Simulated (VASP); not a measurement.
# InSe: formation energy of a vacancy on the In site

Aim: the formation energy and local structure of a vacancy on the In site in InSe. The start is a cell from a database of measured crystal structures.

Main program and level: VASP 6.6.1; PBEsol; plane waves and PAW (In, Se), in the first sound run; inputs show where later runs differ.

This is a report of a sequence of runs, with most program output left out.

The database entry behind the starting cell differs from later determinations by our own check (c about 1.7 % long), so it need not match the best structure at ambient conditions.

## (1) The host crystal

The structure is hexagonal, space group P6_3/mmc (No. 194). The conventional cell has a = 4.050 Å, b = 4.050 Å, c = 16.930 Å, α = 90.00°, β = 90.00°, γ = 120.00°. In has 3 Se at 2.52 Å nearest. Nearest to Se lie 3 In at 2.52 Å. Farther neighbours and most contacts between anions are not listed.

## (2) The host at zero pressure

First cell and atoms are relaxed at a raised cutoff, so that later runs start from this functional's own cell.

Contents of INCAR:

```
SYSTEM = InSe
PREC = Accurate
ENCUT = 350
EDIFF = 1E-06
NELM = 120
ISMEAR = 0
SIGMA = 0.05
LREAL = .FALSE.
ALGO = Normal
GGA = PS
NBANDS = 26
LORBIT = 11
LWAVE = .FALSE.
LCHARG = .FALSE.
KPAR = 4
IBRION = 2
NSW = 40
ISIF = 3
EDIFFG = -0.02
POTIM = 0.4
```

Contents of POSCAR:

```
InSe
1.0
    4.0500000000      0.0000000000      0.0000000000
   -2.0250000000      3.5074028853      0.0000000000
    0.0000000000      0.0000000000     16.9300000000
In Se
4 4
Direct
    0.6666666667      0.3333333333      0.8430000000
    0.3333333333      0.6666666667      0.3430000000
    0.6666666667      0.3333333333      0.6570000000
    0.3333333333      0.6666666667      0.1570000000
    0.6666666667      0.3333333333      0.3980000000
    0.3333333333      0.6666666667      0.8980000000
    0.6666666667      0.3333333333      0.1020000000
    0.3333333333      0.6666666667      0.6020000000
```

Contents of KPOINTS:

```
Automatic mesh
0
Gamma
5 5 2
0 0 0
```

PAW data sets: In and Se (PBE family, release 64).

Started as:

```bash
$ mpirun -np 4 vasp_std
```

Run time: 3.2 min. Hardware: 4 MPI ranks of AMD EPYC 7R43, shared host; peak memory 1.1 GiB; 13 min of CPU time.

The gap is read on the k-mesh alone, so it is an upper bound where the band edges lie off the mesh. The PAW data sets were made with PBE, which is usual practice but a small mismatch for other functionals. The data set In keeps the semicore shell frozen, which is cheaper and a little less accurate. The run keeps the 24 symmetry operations of its start, so it cannot find a distortion of lower symmetry.

Relaxation path:

```tsv
step	energy less that of the first step (eV)	largest force (eV/Å)	pressure (GPa)	volume (Å³)
1	0.0000	2.9903	6.62	240.49
2	-1.2959	0.3267	-3.90	276.39
3	-1.4113	0.9333	-2.21	267.18
4	-1.6795	0.5037	-1.50	256.92
5	-1.7864	0.2224	-0.35	246.05
6	-1.8689	0.2855	0.43	240.90
7	-1.8917	0.3675	1.56	234.34
8	-1.8959	0.3451	1.21	236.17
9	-1.9300	0.0605	-0.26	239.79
10	-1.9322	0.0325	0.02	239.10
11	-1.9322	0.0362	0.04	239.04
12	-1.9324	0.0148	0.00	239.14
```

```tsv
conventional cell, symmetrised	before	after	change
a (Å)	4.050	4.029	-0.5 %
b (Å)	4.050	4.029	-0.5 %
c (Å)	16.930	17.014	+0.5 %
volume (Å³/atom)	30.06	29.89	-0.6 %
```

The atoms that moved most (Å, as changes of fractional coordinates times the final cell):

```tsv
atom	dx	dy	dz	length
In2	0.000	0.000	-0.197	0.197
In3	0.000	0.000	0.197	0.197
In4	0.000	0.000	0.197	0.197
In1	0.000	0.000	-0.197	0.197
Se5	0.000	0.000	0.153	0.153
Se6	0.000	0.000	0.153	0.153
Se8	0.000	0.000	-0.153	0.153
Se7	0.000	0.000	-0.153	0.153
```

The relaxed structure:

```
In Se
1.0
     4.02860    0.00000    0.00000
    -2.01430    3.48887    0.00000
     0.00000    0.00000   17.01404
In Se
4 4
Direct
  0.66667 0.33333 0.83141
  0.33333 0.66667 0.33141
  0.66667 0.33333 0.66859
  0.33333 0.66667 0.16859
  0.66667 0.33333 0.40701
  0.33333 0.66667 0.90701
  0.66667 0.33333 0.09299
  0.33333 0.66667 0.59299
```

A gap read on the k-mesh alone can miss the band edges.

This step gave:

```
electronic cycles                               : 100
electrons                                       : 36
free energy (TOTEN)                             : -31.07 eV
Fermi energy                                    : 2.806 eV
labelled metallic, from the levels on this mesh : no
gap on the k-mesh                               : 0.3939 eV
least direct gap on the k-mesh                  : 0.3939 eV
```

The run ended after 12 ionic steps, 1.932 eV below its first step, once forces and stress met EDIFFG = -0.02.

## (3) Screening in the host

Charged cells interact with their images through the host's screening, so the correction needs its dielectric constant.

Contents of INCAR:

```
SYSTEM = InSe
PREC = Accurate
ENCUT = 300
EDIFF = 1E-08
NELM = 120
ISMEAR = 0
SIGMA = 0.05
LREAL = .FALSE.
ALGO = Normal
GGA = PS
NBANDS = 26
LWAVE = .FALSE.
LCHARG = .FALSE.
KPAR = 4
LEPSILON = .TRUE.
IBRION = 8
NSW = 1
```

Contents of POSCAR:

```
InSe
1.0
    4.0286037980      0.0000000000      0.0000000000
   -2.0143018990      3.4888732309      0.0000000000
    0.0000000000      0.0000000000     17.0140360000
In Se
4 4
Direct
    0.6666666667      0.3333333333      0.8314070554
    0.3333333333      0.6666666667      0.3314070554
    0.6666666667      0.3333333333      0.6685929446
    0.3333333333      0.6666666667      0.1685929446
    0.6666666667      0.3333333333      0.4070062334
    0.3333333333      0.6666666667      0.9070062334
    0.6666666667      0.3333333333      0.0929937666
    0.3333333333      0.6666666667      0.5929937666
```

Contents of KPOINTS:

```
Automatic mesh
0
Gamma
7 7 2
0 0 0
```

Started as:

```bash
$ mpirun -np 4 vasp_std
```

Wall time 7.3 min (4 MPI ranks); peak memory 1.9 GiB; 29 min of CPU time.

Energies printed during the response cycles are not total energies of the cell. With a direct gap this small, the dielectric response converges slowly with the mesh, so tensor and charges are uncertain; a mesh that holds the point of the least gap tends to give too large a tensor.

This step gave:

| Item | Value |
| --- | --- |
| pressure of the cell | -0.04245 GPa |
| largest force of the cell | 0.01475 eV/Å |
| Fermi energy | 2.802 eV |
| gap on the k-mesh | 0.3947 eV |
| least direct gap on the k-mesh | 0.3947 eV |

Electronic dielectric tensor with local fields:

```
 8.40  0.00  0.00
 0.00  8.40  0.00
 0.00  0.00 22.02
```

Ionic part of the static dielectric tensor:

```
3.39 0.00 0.00
0.00 3.39 0.00
0.00 0.00 0.60
```

Born effective charge (e), principal values of the symmetric part by kind of site:

```tsv
atom	atoms with these values	low	middle	high	mean
In1	4	1.13	2.46	2.46	2.01
Se5	4	-2.46	-2.46	-1.13	-2.01
```

In full for Se5:

```
-2.46  0.00  0.00
 0.00 -2.46  0.00
 0.00  0.00 -1.13
```

Lines of the infrared spectrum (strongest = 100):

```tsv
position (cm⁻¹)	lines merged	squared mode dipole, relative
13	2	0.0
22	1	0.0
36	2	0.0
37	2	0.0
103	1	0.0
106	1	0.0
173	4	0.0
177	4	100
193	1	11
203	1	0.0
228	1	0.0
229	1	0.0
```

The electrons screen with a mean of 12.94 and the ions add 2.46; the sum enters the correction.

## (4) The supercell without the defect

System of this step: InSe. It takes space group P6_3/mmc (No. 194, hexagonal). The conventional cell has a = 4.029 Å, b = 4.029 Å, c = 17.014 Å, α = 90.00°, β = 90.00°, γ = 120.00°. In has 3 Se at 2.66 Å and 1 In at 2.77 Å nearest. Nearest to Se lie 3 In at 2.66 Å. Farther neighbours and most contacts between anions are not listed.

The same cell, mesh and cutoff without the defect give the energy to subtract and, in a gapped host, the band edges to count from, so that most errors cancel.

Contents of INCAR:

```
SYSTEM = InSe
PREC = Normal
ENCUT = 300
EDIFF = 1E-05
NELM = 120
ISMEAR = 0
SIGMA = 0.05
LREAL = Auto
ALGO = Fast
GGA = PS
NBANDS = 96
LORBIT = 11
LWAVE = .FALSE.
LCHARG = .FALSE.
NCORE = 4
```

Contents of POSCAR:

```
InSe
1.0
    8.0572075960      0.0000000000      0.0000000000
   -4.0286037980      6.9777464618      0.0000000000
    0.0000000000      0.0000000000     17.0140360000
In Se
16 16
Direct
    0.3333333334      0.1666666666      0.8314070554
    0.3333333334      0.6666666666      0.8314070554
    0.8333333334      0.1666666666      0.8314070554
    0.8333333334      0.6666666666      0.8314070554
    0.1666666666      0.3333333334      0.3314070554
    0.1666666666      0.8333333333      0.3314070554
    0.6666666667      0.3333333334      0.3314070554
    0.6666666666      0.8333333333      0.3314070554
    0.3333333334      0.1666666666      0.6685929446
    0.3333333334      0.6666666666      0.6685929446
    0.8333333334      0.1666666666      0.6685929446
    0.8333333334      0.6666666666      0.6685929446
    0.1666666666      0.3333333334      0.1685929446
    0.1666666666      0.8333333333      0.1685929446
    0.6666666667      0.3333333334      0.1685929446
    0.6666666666      0.8333333333      0.1685929446
    0.3333333334      0.1666666666      0.4070062334
    0.3333333334      0.6666666666      0.4070062334
    0.8333333334      0.1666666666      0.4070062334
    0.8333333334      0.6666666666      0.4070062334
    0.1666666666      0.3333333334      0.9070062334
    0.1666666666      0.8333333333      0.9070062334
    0.6666666667      0.3333333334      0.9070062334
    0.6666666666      0.8333333333      0.9070062334
    0.3333333334      0.1666666666      0.0929937666
    0.3333333334      0.6666666666      0.0929937666
    0.8333333334      0.1666666666      0.0929937666
    0.8333333334      0.6666666666      0.0929937666
    0.1666666666      0.3333333334      0.5929937666
    0.1666666666      0.8333333333      0.5929937666
    0.6666666667      0.3333333334      0.5929937666
    0.6666666666      0.8333333333      0.5929937666
```

Contents of KPOINTS:

```
Automatic mesh
0
Gamma
2 2 1
0 0 0
```

Started as:

```bash
$ mpirun -np 4 vasp_std
```

Wall time 15 s (4 MPI ranks); peak memory 0.57 GiB; 58 s of CPU time.

This step gave:

| Property | Result |
| --- | --- |
| electronic cycles | 15 |
| electrons | 144 |
| free energy (TOTEN) | -123.6958 eV |
| Fermi energy | 2.818 eV |
| gap on the k-mesh | 0.3878 eV |

No direct gap is given, since this cell folds other wave vectors onto the zone centre.

The perfect cell has a gap of 0.39 eV on this mesh, with its valence-band top at 2.624 eV, and charged states follow.

## (5) Reference In

This step: PBEsol; plane waves and PAW (In) (VASP 6.6.1).

System of this step: In. Symmetry: I4/mmm, No. 139, tetragonal system. The conventional cell has a = 3.246 Å, b = 3.246 Å, c = 4.939 Å, α = 90.00°, β = 90.00°, γ = 90.00°. Nearest to In lie 12 In at 3.25 to 3.37 Å.

The reference for In is its crystal, relaxed at the cutoff of the large cell.

Contents of INCAR:

```
SYSTEM = In
PREC = Normal
ENCUT = 300
EDIFF = 1E-05
NELM = 120
ISMEAR = 1
SIGMA = 0.1
LREAL = Auto
ALGO = Fast
GGA = PS
NBANDS = 7
LORBIT = 11
LWAVE = .FALSE.
LCHARG = .FALSE.
KPAR = 4
IBRION = 2
NSW = 25
ISIF = 3
EDIFFG = -0.02
POTIM = 0.4
```

Contents of POSCAR:

```
In
1.0
   -1.6228100628      1.6228100628      2.4694200000
    1.6228100628     -1.6228100628      2.4694200000
    1.6228100628      1.6228100628     -2.4694200000
In
1
Direct
    0.0000000000      0.0000000000      0.0000000000
```

Contents of KPOINTS:

```
Automatic mesh
0
Gamma
11 11 11
0 0 0
```

The projector-augmented-wave data sets are In (PBE family, release 64).

Started as:

```bash
$ mpirun -np 4 vasp_std
```

Wall time 6 s (4 MPI ranks); peak memory 0.33 GiB.

This run has no spin polarisation. Its electron count is odd, so without a moment it is a metal by construction. The k-mesh is coarse for a metal. The run keeps the 16 symmetry operations of its start, so it cannot find a distortion of lower symmetry.

The steps of the relaxation:

```tsv
step	energy less that of the first step (eV)	largest force (eV/Å)	pressure (GPa)	volume (Å³)
1	0.0000	0.0000	-0.43	26.01
2	-0.0005	0.0000	-0.06	25.80
3	-0.0006	0.0000	0.08	25.71
4	-0.0006	0.0000	0.11	25.68
5	-0.0009	0.0000	0.11	25.67
6	-0.0018	0.0000	0.14	25.65
7	-0.0019	0.0000	0.16	25.64
8	-0.0019	0.0000	-0.07	25.79
```

```tsv
conventional cell, symmetrised	before	after	change
a (Å)	3.246	3.270	+0.7 %
b (Å)	3.246	3.270	+0.7 %
c (Å)	4.939	4.825	-2.3 %
volume (Å³/atom)	26.01	25.79	-0.8 %
```

Final coordinates:

```
In
1.0
    -1.63482    1.63482    2.41263
     1.63482   -1.63482    2.41263
     1.63482    1.63482   -2.41263
In
1
Direct
  0.00000 0.00000 0.00000
```

Numbers from this step:

- electronic cycles: 30
- electrons: 3
- free energy (TOTEN): -2.971 eV
- energy at zero smearing: -2.971 eV
- Fermi energy: 4.966 eV
- labelled metallic, from the levels on this mesh: yes

The run ended after 8 ionic steps, 0.002 eV below its first step, once forces and stress met EDIFFG = -0.02.

Energy at zero smearing: -2.97124 eV.

## (6) Reference Se

This step: PBEsol; plane waves and PAW (Se) (VASP 6.6.1).

System of this step: Se. The structure is trigonal, space group P3_121 (No. 152). Conventional cell: a = 4.505 Å, b = 4.505 Å, c = 4.979 Å, α = 90.00°, β = 90.00°, γ = 120.00°. Nearest to Se lie 2 Se at 2.38 Å.

Se is not exchanged here; its energy serves the host's formation enthalpy.

Edit INCAR of step 5 so:

```diff
@@ -1,2 +1,2 @@
-SYSTEM = In
+SYSTEM = Se
 PREC = Normal
@@ -5,3 +5,3 @@
 NELM = 120
-ISMEAR = 1
+ISMEAR = 0
 SIGMA = 0.1
@@ -10,3 +10,3 @@
 GGA = PS
-NBANDS = 7
+NBANDS = 15
 LORBIT = 11
```

Contents of POSCAR:

```
Se
1.0
    4.5048207049      0.0000000000      0.0000000000
   -2.2524103524      3.9012891699      0.0000000000
    0.0000000000      0.0000000000      4.9787963167
Se
3
Direct
    0.2178929800      0.0000000000      0.3333333300
    0.0000000000      0.2178929800      0.6666666700
    0.7821070200      0.7821070200      0.0000000000
```

Contents of KPOINTS:

```
Automatic mesh
0
Gamma
7 7 6
0 0 0
```

PAW data sets: Se (PBE family, release 64).

Started as:

```bash
$ mpirun -np 4 vasp_std
```

It took 33 s on 4 MPI ranks; peak memory 0.52 GiB.

After so large a change of volume the plane waves of the start cell no longer fit, so the final stress carries a basis-set error. The run keeps the 6 symmetry operations of its start, so it cannot find a distortion of lower symmetry.

Relaxation path:

```tsv
step	energy less that of the first step (eV)	largest force (eV/Å)	pressure (GPa)	volume (Å³)
1	0.0000	0.1970	-0.69	87.50
2	-0.0113	0.2192	-0.54	86.23
3	-0.0412	0.3040	0.13	82.49
4	-0.0681	0.4987	2.36	75.29
5	-0.0716	0.4769	2.30	75.07
6	-0.0811	0.4110	2.13	74.42
7	-0.0955	0.2954	2.01	73.13
8	-0.1075	0.1190	1.97	70.55
9	-0.1142	0.0677	1.34	71.23
10	-0.1209	0.0544	0.00	72.85
11	-0.1209	0.0648	-0.17	73.00
12	-0.1209	0.0618	-0.14	72.96
13	-0.1218	0.0519	-0.13	72.94
14	-0.1238	0.0243	-0.09	72.90
15	-0.1261	0.0279	0.00	72.80
16	-0.1262	0.0472	0.02	72.77
17	-0.1265	0.0265	-0.12	72.78
18	-0.1266	0.0055	-0.27	72.80
19	-0.1267	0.0066	-0.24	72.72
20	-0.1270	0.0071	-0.19	72.46
21	-0.1273	0.0071	-0.03	71.94
```

```tsv
conventional cell, symmetrised	before	after	change
a (Å)	4.505	4.018	-10.8 %
b (Å)	4.505	4.018	-10.8 %
c (Å)	4.979	5.147	+3.4 %
volume (Å³/atom)	29.17	23.98	-17.8 %
```

The atoms that moved most (Å, as changes of fractional coordinates times the final cell):

```tsv
atom	dx	dy	dz	length
Se3	-0.065	-0.113	0.000	0.130
Se1	0.130	0.000	0.000	0.130
Se2	-0.065	0.113	0.000	0.130
```

Final coordinates:

```
Se
1.0
     4.01755    0.00000    0.00000
    -2.00878    3.47930    0.00000
     0.00000    0.00000    5.14688
Se
3
Cartesian
  1.0055 0.0000 1.7156
  -0.5028 0.8708 3.4313
  1.5060 2.6085 0.0000
```

This step gave:

* electronic cycles: 108
* electrons: 18
* free energy (TOTEN): -11.55 eV
* Fermi energy: 4.184 eV
* labelled metallic, from the levels on this mesh: no
* gap on the k-mesh: 0.8807 eV
* least direct gap on the k-mesh: 1.069 eV

The run ended after 21 ionic steps, 0.127 eV below its first step, once forces and stress met EDIFFG = -0.02.

Energy at zero smearing: -11.54989 eV.

## (7) Relaxing the defect, charge 0, spin collinear

This step: PBEsol, spin-polarised, with small moments to start from; plane waves and PAW (In, Se) (VASP 6.6.1).

System of this step: In15Se16. The cell holds 31 atoms: 15 In and 16 Se. Cell: a = 8.057 Å, b = 8.057 Å, c = 17.014 Å, α = 90.0°, β = 90.0°, γ = 120.0°. It derives from InSe. Nearest the centre at fractional (0.333, 0.167, 0.831): Se20 at 2.62 Å, Se22 at 2.65 Å, Se21 at 2.71 Å, In8 at 2.76 Å, In2 at 4.03 Å, In1 at 4.03 Å, In3 at 4.03 Å, Se24 at 4.45 Å.

Atoms within 3.3 Å of the defect's centre start slightly displaced, with symmetry off, so that a distortion can develop. The atoms relax at the host's fixed cell.

Contents of INCAR:

```
SYSTEM = In15Se16
PREC = Normal
ENCUT = 300
EDIFF = 1E-05
NELM = 120
ISMEAR = 0
SIGMA = 0.05
LREAL = Auto
ALGO = Fast
GGA = PS
NBANDS = 92
ISPIN = 2
MAGMOM = 0 0 0 0 0 0 0 0.6 0 0 0 0 0 0 0 0 0 0 0 0.6 0.6 0.6 0 0 0 0 0 0 0 0 0
LORBIT = 11
LWAVE = True
LCHARG = .TRUE.
NCORE = 4
IBRION = 2
NSW = 50
ISIF = 2
EDIFFG = -0.03
POTIM = 0.4
MAXMIX = 40
ISYM = 0
```

Contents of POSCAR:

```
In15Se16
1.0
    8.0572075960      0.0000000000      0.0000000000
   -4.0286037980      6.9777464618      0.0000000000
    0.0000000000      0.0000000000     17.0140360000
In Se
15 16
Direct
    0.3333333300      0.6666666700      0.8314070600
    0.8333333300      0.1666666700      0.8314070600
    0.8333333300      0.6666666700      0.8314070600
    0.1666666700      0.3333333300      0.3314070600
    0.1666666700      0.8333333300      0.3314070600
    0.6666666700      0.3333333300      0.3314070600
    0.6666666700      0.8333333300      0.3314070600
    0.3369912300      0.1638067400      0.6692127400
    0.3333333300      0.6666666700      0.6685929400
    0.8333333300      0.1666666700      0.6685929400
    0.8333333300      0.6666666700      0.6685929400
    0.1666666700      0.3333333300      0.1685929400
    0.1666666700      0.8333333300      0.1685929400
    0.6666666700      0.3333333300      0.1685929400
    0.6666666700      0.8333333300      0.1685929400
    0.3333333300      0.1666666700      0.4070062300
    0.3333333300      0.6666666700      0.4070062300
    0.8333333300      0.1666666700      0.4070062300
    0.8333333300      0.6666666700      0.4070062300
    0.1667128100      0.3282423600      0.9058394900
    0.1625269400      0.8283039100      0.9100731700
    0.6655273900      0.3347477000      0.9065503100
    0.6666666700      0.8333333300      0.9070062300
    0.3333333300      0.1666666700      0.0929937700
    0.3333333300      0.6666666700      0.0929937700
    0.8333333300      0.1666666700      0.0929937700
    0.8333333300      0.6666666700      0.0929937700
    0.1666666700      0.3333333300      0.5929937700
    0.1666666700      0.8333333300      0.5929937700
    0.6666666700      0.3333333300      0.5929937700
    0.6666666700      0.8333333300      0.5929937700
```

Contents of KPOINTS:

```
Automatic mesh
0
Gamma
2 2 1
0 0 0
```

The projector-augmented-wave data sets are In and Se (PBE family, release 64).

Started as:

```bash
$ mpirun -np 4 vasp_std
```

Run time: 26 min. Hardware: 4 MPI ranks; peak memory 0.79 GiB.

Step by step (22 of 50):

```tsv
step	energy less that of the first step (eV)	largest force (eV/Å)
1	0.0000	0.6954
3	-0.1319	0.3155
6	-0.2292	0.3666
8	-0.3084	0.3092
10	-0.3572	0.3937
13	-0.3937	0.2637
15	-0.4263	0.1090
17	-0.4377	0.1160
20	-0.4418	0.0774
22	-0.4475	0.0973
24	-0.4587	0.1180
27	-0.4838	0.3090
29	-0.4921	0.2869
31	-0.4926	0.2823
34	-0.5203	0.1720
36	-0.5333	0.1665
38	-0.5332	0.1672
41	-0.5473	0.1574
43	-0.5555	0.0859
45	-0.5608	0.0753
48	-0.5643	0.0988
50	-0.5705	0.0907
```

The atoms that moved most (Å):

```tsv
atom	dx	dy	dz	length
Se20	0.379	-0.260	-0.703	0.840
Se22	-0.322	-0.294	-0.612	0.751
In8	-0.081	0.157	-0.655	0.678
In11	-0.063	0.160	0.266	0.317
In3	0.086	-0.070	0.290	0.311
In9	0.063	0.170	0.248	0.307
Se28	-0.185	0.206	0.080	0.288
In2	0.024	-0.017	0.286	0.287
```

The relaxed structure:

```xyz
31
Lattice="8.0572 0.0000 0.0000 -4.0286 6.9777 0.0000 0.0000 0.0000 17.0140" Properties=species:S:1:pos:R:3 pbc="T T T"
In   -0.0457    4.5845   14.4004
In    6.0666    1.1460   14.4315
In    4.1145    4.5818   14.4361
In   -0.0031    2.3328    5.6362
In   -2.0167    5.8073    5.6189
In    4.0285    2.3332    5.6327
In    2.0144    5.8130    5.6222
In    1.9740    1.2998   10.7313
In    0.0632    4.8218   11.6236
In    6.0299    1.1064   11.5814
In    3.9661    4.8120   11.6417
In    0.0041    2.3264    2.8602
In   -2.0154    5.8201    2.8355
In    4.0229    2.3297    2.8562
In    2.0144    5.7986    2.8436
Se    2.0137    1.1594    6.9252
Se   -0.0043    4.6557    6.9240
Se    6.0405    1.1640    6.9161
Se    4.0310    4.6530    6.9254
Se    0.3994    2.0308   14.7087
Se   -1.9833    5.7463   15.6245
Se    3.6919    2.0414   14.8121
Se    2.0262    5.7531   15.5991
Se    2.0127    1.1720    1.5705
Se   -0.0087    4.6419    1.5642
Se    6.0435    1.1664    1.5845
Se    4.0350    4.6439    1.5593
Se   -0.1846    2.5318   10.1694
Se   -2.0201    5.7856   10.1696
Se    4.1525    2.5047   10.2008
Se    2.0143    5.8369   10.1092
```

The run used up its steps with a largest force of 0.09 eV/Å at its last finished step, so it is continued.

## Correction: too coarse a k mesh for the dielectric tensor

The dielectric tensor of the dielectric run in step 3 comes from a 7×7×2 mesh. It converges far more slowly with the k mesh than the energy does, because the transitions with the least energy weigh most and often lie in a small part of the zone. VASP doesn't warn of that, so only denser meshes can show it.

The rerun has a denser mesh (without the modes, to save time). Changes to INCAR:

```diff
-KPAR = 4
-IBRION = 8
-NSW = 1
```

KPOINTS:

```
Automatic mesh
0
Gamma
42 42 12
0 0 0
```

VASP rounds the bands to 32 for these ranks. The runs of the test:

| run | k mesh | ε∞ xx | ε∞ zz | Born charge xx of the first In (e) | Born charge xx of the first Se (e) | wall time |
| --- | --- | --- | --- | --- | --- | --- |
| first run | 7×7×2 | 8.401 | 22.016 | 2.457 | -2.457 | 7.3 min |
| the same again | 7×7×2 | 8.401 | 22.016 | 2.457 | -2.457 | 1.7 min (on 32 ranks) |
| test | 11×11×3 | 8.044 | 11.717 | 2.424 | -2.424 | 84 s (on 32 ranks) |
| test | 14×14×4 | 8.027 | 9.799 | 2.422 | -2.422 | 3.1 min (on 32 ranks) |
| test | 21×21×6 | 8.034 | 8.812 | 2.422 | -2.422 | 8.2 min (on 32 ranks) |
| test | 28×28×8 | 8.038 | 8.619 | 2.422 | -2.422 | 17 min (on 32 ranks) |
| rerun | 42×42×12 | 8.040 | 8.546 | 2.422 | -2.422 | 1.6 h |

The last step of the series changes these results by at most 0.073 in ε∞ and 0.001 e, which is about how well the rerun is converged in this setting. The first run was on 4 MPI ranks of AMD EPYC 7R43 (Zen 3), shared host. The new runs used another build of VASP 6.6.1, and the rerun was on 8 MPI ranks of AMD EPYC (Zen 3) in a virtual machine, shared host.

ε∞ xx goes from 8.401 to 8.040 (-4.3 %) and ε∞ zz goes from 22.016 to 8.546 (-61.2 %). These values supersede the first ones. Other numbers and conclusions above still rest on the first settings, and may be off too.

[end of part 1 of 2]

[Lines on the potential files, build, host, timing and source positions are cut from VASP's logs without a mark.]

[Logs are printed without paths, hosts, clocks, repeated set-up lines and the standing remarks that a program may print on its own settings, such as how far it seeks lower states.]

[Hosts, paths, dates, database ids (printed as entryN), source tags and the programs' standing remarks are cut or masked in the printed files.]

[In band tables of VASP the shares of atoms and orbitals are scaled to a sum of 1 inside the atoms' spheres.]

[Runs that stopped without an error message from VASP are left out.]
